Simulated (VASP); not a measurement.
# HfTi9 in VASP: further runs

The runs below take HfTi9 through single point, with PBE.

Program: VASP 6.6.1. These are calculated values, not measurements. Logs are shortened: lines on timing, memory, paths and dates and some standing lists are left out, and cuts for length are marked.

**1. The cell of the first run**

The cell holds a disordered packing, 20 atoms: a = 7.226 Å, b = 7.213 Å, c = 7.415 Å, α = 90.43°, β = 86.38°, γ = 84.09°.

**2. Single point, PBE**

File INCAR:

```
  PREC = Accurate
  ENCUT = 400
  EDIFF = 1E-6
  ISMEAR = -1
  SIGMA = 0.2499
  LREAL = Auto
  LASPH = T
  NELM = 120
  ALGO = Normal
  ISIF = 2
  LWAVE = F
  LCHARG = T
  GGA = PE
  LELF = T
  LVHAR = T
  ISYM = -1
  NBANDS = 134
  GGA_COMPAT = F
```

File KPOINTS:

```
explicit points
1
Reciprocal
  0.25000000   0.25000000   0.25000000 1
```

File POSCAR:

```
HfTi9
1.0
    7.2123050000      0.3730170000      0.2320640000
    0.3730170000      7.2034180000     -0.0335060000
    0.2320640000     -0.0335060000      7.4116840000
Ti Hf
18 2
Direct
    0.5470553962      0.4258339312      0.5984828992
    0.7941382333      0.7098738454      0.6734643757
    0.1038097971      0.6957439273      0.0755729844
    0.7545840618      0.3729167008      0.9009597753
   -0.0158292178      0.9379757784      0.3410147017
    0.9716414035      0.0541422840      0.9677151779
    0.5712444055      0.0425027987      0.7640213529
    0.5237176369      0.8218555705      0.4180681587
    0.4619672089      0.5058614231      0.1459411160
    0.0177497578      0.3036407443      0.2162945300
    0.2263396089      0.3211646543      0.7710193349
    0.6713338452      0.8086983634      0.0591919232
    0.1460376384      0.9317959904      0.6684632909
    0.8557413238      0.5885238289      0.2700771275
    0.4553567675      0.6920706515      0.8216439889
    0.6542367598      0.1374248664      0.2095203679
    0.1901719524      0.6044884355      0.5170789696
    0.8923125577      0.2406039803      0.6070493636
    0.3047636770      0.9421442023      0.0723016261
    0.2603049215      0.1827330286      0.4539350641
```

Potentials or basis: VASP PAW PBE potentials, release 64 (Ti_sv, Hf_pv).

The run is started by

```console
cat potpaw_PBE.64/Ti_sv/POTCAR potpaw_PBE.64/Hf_pv/POTCAR > POTCAR
mpirun -np 1 vasp_std > vasp.out
```

OUTCAR:

```text
PREC = Accurate
   ENCUT = 400
   EDIFF = 1E-6
   ISMEAR = -1
   LREAL = Auto
   LASPH = T
   NELM = 120
   ISIF = 2
   GGA = PE
   ISYM = -1

 ion  position               nearest neighbor table
   1  0.547  0.426  0.598-  15 2.53  18 2.71  11 2.75   4 2.78  17 2.86  20 3.09
   2  0.794  0.710  0.673-  15 2.64   7 2.80   8 2.87
   3  0.104  0.696  0.076-  19 2.41  14 2.42   5 2.66   6 2.80   9 2.88
   4  0.755  0.373  0.901-  18 2.48   6 2.71   1 2.78   9 2.79
   5  0.984  0.938  0.341-   3 2.66  13 2.76  10 2.83  14 2.83  16 2.88   6 2.90  20 2.95  19 2.96

   6  0.972  0.054  0.968-  13 2.58  19 2.63  10 2.63   4 2.71   3 2.80  16 2.83   5 2.90
   7  0.571  0.043  0.764-  15 2.77   2 2.80  12 2.86  19 3.04
   8  0.524  0.822  0.418-  12 2.80   2 2.87  20 3.06  19 3.18
   9  0.462  0.506  0.146-  15 2.76   4 2.79  12 2.84   3 2.88  19 3.30
  10  0.018  0.304  0.216-  14 2.28   6 2.63  20 2.65   5 2.83  19 3.29
  11  0.226  0.321  0.771-  20 2.54   1 2.75  17 2.79  18 2.88
  12  0.671  0.809  0.059-  14 2.57  16 2.60  15 2.62  19 2.72   8 2.80   9 2.84   7 2.86
  13  0.146  0.932  0.668-  20 2.58   6 2.58  17 2.59   5 2.76  18 2.79  19 3.28
  14  0.856  0.589  0.270-  10 2.28   3 2.42  12 2.57   5 2.83
  15  0.455  0.692  0.822-   1 2.53  12 2.62   2 2.64  19 2.68   9 2.76   7 2.77
  16  0.654  0.137  0.210-  12 2.60   6 2.83   5 2.88  19 3.23  20 3.26
  17  0.190  0.604  0.517-  13 2.59  11 2.79   1 2.86  20 3.06
  18  0.892  0.241  0.607-   4 2.48   1 2.71  13 2.79  20 2.81  11 2.88
  19  0.305  0.942  0.072-   3 2.41   6 2.63  15 2.68  12 2.72   5 2.96   7 3.04   8 3.18  16 3.23
                            13 3.28  10 3.29  20 3.29   9 3.30
  20  0.260  0.183  0.454-  11 2.54  13 2.58  10 2.65  18 2.81   5 2.95  17 3.06   8 3.06   1 3.09
                            16 3.26  19 3.29

IMPORTANT INFORMATION: All symmetrisations will be switched off!
NOSYMM: (Re-)initialisation of all symmetry stuff for point group C_1.

----------------------------------------------------------------------------------------

                                     Primitive cell

  volume of cell :     383.6280

  direct lattice vectors                    reciprocal lattice vectors
     7.212305000  0.373017000  0.232064000     0.139166959 -0.007226949 -0.004390067
     0.373017000  7.203418000 -0.033506000    -0.007226949  0.139201202  0.000855567
     0.232064000 -0.033506000  7.411684000    -0.004390067  0.000855567  0.135063427

  length of vectors
     7.225672204  7.213147386  7.415391835     0.139423613  0.139391303  0.135137464

  position of ions in fractional coordinates (direct lattice)
     0.547055396  0.425833931  0.598482899
     0.794138233  0.709873845  0.673464376
     0.103809797  0.695743927  0.075572984
     0.754584062  0.372916701  0.900959775
[... 78 lines left out ...]
   TEBEG  =    0.0;   TEEND  =   0.0 temperature during run
   PSTRESS=    0.0 pullay stress
   NELECT =     236.0000    total number of electrons
   NUPDOWN=      -1.0000    fix difference up-down
   EMIN   =  10.00;   EMAX   =-10.00  energy-range for DOS
   EFERMI =   0.00;   METHOD = LEGACY
   ISMEAR =    -1;   SIGMA  =   0.25  broadening in eV -4-tet -1-fermi 0-gaus
   EFERMI_NEDOS =   21; number of points for ismear=-14 and -15
   IALGO  =     38    algorithm
   IMIX   =      4    mixing-type and parameters
     AMIX     =   0.40;   BMIX     =  1.00
     AMIX_MAG =   1.60;   BMIX_MAG =  1.00
  volume/ion in A,a.u.               =      19.18       129.44
  Fermi-wavevector in a.u.,A,eV,Ry     =   1.392330  2.631122 26.376009  1.938582
  Thomas-Fermi vector in A             =   2.516083
   LORBIT       =      0    0 simple, 1 ext, 2 COOP (PROOUT), +10 PAW based schemes
   GGA     = PE    functional components
   LHFCALC =     F    Hartree Fock is set to
   AEXX    =    0.0000 exact exchange contribution
   IVDW    =     0    specifies the selected vdW correction
   LEPSILON=     F    determine dielectric tensor
   LRPA    =     F    only Hartree local field effects (RPA)
 non-spin polarized calculation
  energy-cutoff  :      400.00
  volume of cell :      383.63
 maximum number of plane-waves:      6956
 NGX is ok and might be reduce to    48
   NGX = 23   NGY = 23   NGZ = 25

 number of electron     235.9999995 magnetization

 Free energy of the ion-electron system (eV)
  ---------------------------------------------------
  ext. energy  EPLUGINS =         0.00000000
  ---------------------------------------------------
  free energy    TOTEN  =      -155.67839366 eV

  energy without entropy =     -149.08575016  energy(sigma->0) =     -152.38207191

 E-fermi :   6.9371     XC(G=0): -11.0312

 val. band max:        6.8988937777   @ k =   0.2500   0.2500   0.2500
 cond. band min:       6.9480441389   @ k =   0.2500   0.2500   0.2500
 fundamental gap:      0.0491503612
 Fermi energy:         6.9370920595

 k-point     1 :       0.2500    0.2500    0.2500
  band No.  band energies     occupation
      1     -49.9053      2.00000
      2     -49.8683      2.00000
      3     -49.8295      2.00000
      4     -49.8101      2.00000
      5     -49.7943      2.00000
      6     -49.7818      2.00000
[... 122 lines left out ...]
    129       7.5672      0.14874
    130       7.6550      0.10705
 [bands above 130 left out]

------------------------ aborting loop because EDIFF is reached ----------------------------------------

  FORCE on cell =-STRESS in cart. coord.  units (eV):
  Direction    XX          YY          ZZ          XY          YZ          ZX
  --------------------------------------------------------------------------------------
  -------------------------------------------------------------------------------------
  Total        0.2943111      3.4065469      2.1364811     -5.7675077      3.9333592     -2.0338960
  in kB        1.2291560     14.2270454      8.9227638    -24.0873223     16.4272154     -8.4943292
  external PRESSURE =       8.1263217 kB  Pullay stress =       0.0000000 kB

 VOLUME and BASIS-vectors are now :
 -----------------------------------------------------------------------------
  energy-cutoff  :      400.00
  volume of cell :      383.63
      direct lattice vectors                 reciprocal lattice vectors
     7.212305000  0.373017000  0.232064000     0.139166959 -0.007226949 -0.004390067
     0.373017000  7.203418000 -0.033506000    -0.007226949  0.139201202  0.000855567
     0.232064000 -0.033506000  7.411684000    -0.004390067  0.000855567  0.135063427

 POSITION                                       TOTAL-FORCE (eV/Angst)
 -----------------------------------------------------------------------------------
      4.24326      3.25147      4.54845        -0.021370     -0.065449     -1.510043
      6.14865      5.38718      5.15201         1.432031     -0.219535     -0.092116
      1.02577      5.04792      0.56090        -0.691496     -2.525106     -1.775034
      5.79048      2.93756      6.84025         0.038995      0.838094      1.238231
      7.52716      7.11232      2.72446        -0.864022     -0.024504      0.679782
      7.25254      0.72002      7.39607        -1.540076      0.193955     -0.455736
[... 12 lines left out ...]
      2.56626      6.89792      0.57503         1.899768      2.314495      1.443595
      2.05090      1.39819      3.41871         2.115827      0.325310     -1.636654
 -----------------------------------------------------------------------------------
    total drift:                               -0.003254     -0.002282     -0.006104

  FREE ENERGIE OF THE ION-ELECTRON SYSTEM (eV)
  ---------------------------------------------------
  free  energy   TOTEN  =      -155.6783936585 eV

  energy  without entropy=     -149.0857501626  energy(sigma->0) =     -152.38207191
```

stdout:

```text
POSCAR found type information on POSCAR TiHf
 POSCAR found :  2 types and      20 ions
 scaLAPACK will be used
 LDA part: xc-table for (Slater+PW92), standard interpolation
 POSCAR, INCAR and KPOINTS ok, starting setup
 FFT: planning ... GRIDC
[... 17 lines left out ...]
|     is unoccupied at all k-points. It is always recommended to include      |
|     a few unoccupied bands to accelerate the convergence of                 |
|     molecular-dynamics runs (even for insulators or semiconductors),        |
|     since the presence of unoccupied bands improves wavefunction            |
|     prediction and helps to suppress 'band-crossings'.                      |
|                                                                             |
 -----------------------------------------------------------------------------
```

Wall time 1.7 min (1 thread of AMD EPYC 9R45 (Zen 5), shared host); peak memory 0.3 GiB.

What came out:

```
Free energy   : -155.6784 eV
Pressure      : 0.8 GPa
Largest force : 3.324 eV/Å
```

Forces on the atoms (eV/Å):
```
Ti  -0.021 -0.065 -1.510
Ti   1.432 -0.220 -0.092
Ti  -0.691 -2.525 -1.775
Ti   0.039  0.838  1.238
Ti  -0.864 -0.025  0.680
Ti  -1.540  0.194 -0.456
Ti   0.160  0.791 -0.403
Ti  -0.311 -0.186  0.565
Ti  -0.332 -0.401  0.512
Ti   0.236 -0.332 -0.855
Ti  -0.463  0.322  3.086
Ti   1.254 -0.095 -0.595
Ti   0.012 -0.808  1.633
Ti  -1.925 -0.148  1.533
Ti  -0.947 -0.478 -1.233
Ti  -0.220  0.890  0.579
Ti  -0.110 -0.626 -1.537
Ti   0.278  0.234 -1.178
Hf   1.900  2.314  1.444
Hf   2.116  0.325 -1.637
```

Stress tensor (GPa, compression positive):
```
 0.12 -2.41 -0.85
-2.41  1.42  1.64
-0.85  1.64  0.89
```

Levels at points of the mesh, in eV from the Fermi level:
| k point | band 115 | band 116 | band 117 | band 118 | band 119 | band 120 | band 121 | band 122 |
| --- | --- | --- | --- | --- | --- | --- | --- | --- |
| (0.25, 0.25, 0.25) | -0.21 | -0.18 | -0.11 | -0.04 | 0.01 | 0.12 | 0.15 | 0.22 |

Caveat: the highest band isn't always empty, so the run may have too few bands; the atoms stand as in a frame of molecular dynamics; spin-orbit coupling is left out, which moves the levels of the heavy elements.

(Part 1 of 2 ends here.)

A closer look at the VASP input:

The output of the VASP run above holds a warning:

```
Your highest band is occupied at some k-points! Unless you are
performing a calculation for an insulator or semiconductor, without
unoccupied bands, you have included TOO FEW BANDS!! Please increase
the parameter NBANDS in file INCAR to ensure that the highest band
is unoccupied at all k-points. It is always recommended to include
a few unoccupied bands to accelerate the convergence of
molecular-dynamics runs (even for insulators or semiconductors),
since the presence of unoccupied bands improves wavefunction
prediction and helps to suppress 'band-crossings'.
```

With 134 bands the highest one wasn't always empty. A run without an empty band can't tell whether further states should be occupied, and if they should, its results are off.

So the calculation was run again with this line in the INCAR, all else as before:

```
NBANDS = 188
```

The warning no longer appears.

|  | first run | second run |
| --- | --- | --- |
| energy per atom, σ → 0 (eV) | -7.6191 | -7.6159 |
| largest force on an atom, counting any that are held fixed (eV/Å) | 3.324 | 3.322 |

With the change the energy per atom rises by 0.0032 eV. As far as this setting goes, the second run's values are the better ones. The other settings and the input cell are as before, and weren't tested.

Both runs used VASP 6.6.1, the later one in a build with local bug fixes that don't change this comparison. The second took 148 s on one core of an Intel Xeon 6975P-C, on a shared host.
